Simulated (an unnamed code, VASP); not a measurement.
SnC2: VASP beside the unnamed code

```
Sn C
1.0
     4.01892    0.00000    0.00000
    -2.00946    3.48048    0.00000
     0.00000    0.00000    8.08888
Sn C
2 4
Direct
  0.00000 0.00000 0.00000
  0.00000 0.00000 0.50000
  0.33333 0.66667 0.02916
  0.66667 0.33333 0.52916
  0.66667 0.33333 0.97084
  0.33333 0.66667 0.47084
```

Alike in both runs: task relaxation of cell and atoms; functional PBE; k mesh 5 × 5 × 2; occupations gaussian, width 0.2 eV; no spin polarisation.

|  | VASP | unnamed code |
| --- | --- | --- |
| version | VASP 6.6.1 | unnamed code |
| potentials or method | VASP PAW PBE potentials, release 64 (Sn_d, C), cutoff 600 eV | scalar-relativistic, plane waves, PAW |
| valence electrons in the cell | 44 | 44 |

|  | VASP | unnamed code | unnamed code less VASP |
| --- | --- | --- | --- |
| gap on the k mesh at the Fermi level, each at its own relaxed structure (eV) | none | none | - |
| relaxed volume (Å³/atom) | 18.62 | 19.16 | +0.539 |
| relaxed length of the cell vector where the two differ most in proportion (Å) | 8.043 | 8.272 | +0.2292 |

A gap of «none» marks a metal or a gap that the smearing closes.

The k mesh is coarse, so the values compare programs but aren't converged. Noted on VASP's run: too few bands were computed for a metal, which may touch its energy and stress.

Time and hardware:

- unnamed code: 15 s of wall time on 1 thread of an Intel Xeon at 2.5 GHz (Skylake/Cascade Lake), started by `dft run input.yaml --threads 1 --pin off --max-ram 2560MiB --backend cpu --events-out ev --progress --plain --runs-dir out`.

Each time is that of a single run on a shared host, so it is rough. The unnamed code's time covers its whole relaxation, of 4 steps. The unnamed code was a development build. These times show the scale of the cost.

A closer look at the VASP input:

There is a warning in the output of the VASP run above:

```
Your highest band is occupied at some k-points! Unless you are
performing a calculation for an insulator or semiconductor, without
unoccupied bands, you have included TOO FEW BANDS!! Please increase
the parameter NBANDS in file INCAR to ensure that the highest band
is unoccupied at all k-points. It is always recommended to include
a few unoccupied bands to accelerate the convergence of
molecular-dynamics runs (even for insulators or semiconductors),
since the presence of unoccupied bands improves wavefunction
prediction and helps to suppress 'band-crossings'.
```

With 26 bands the highest one wasn't always empty. A run without an empty band can't tell whether further states should be occupied, and if they should, its results are off.

So the calculation was run again with this line in the INCAR, and nothing else changed:

```
NBANDS = 37
```

The warning no longer appears.

|  | first run | second run |
| --- | --- | --- |
| relaxed volume per atom (Å³) | 18.62 | 18.62 |
| relaxed length of the third cell vector (Å) | 8.043 | 8.043 |

Here the values hardly move, which could only be known by checking.

Both runs used VASP 6.6.1, the later one in a build with local bug fixes.
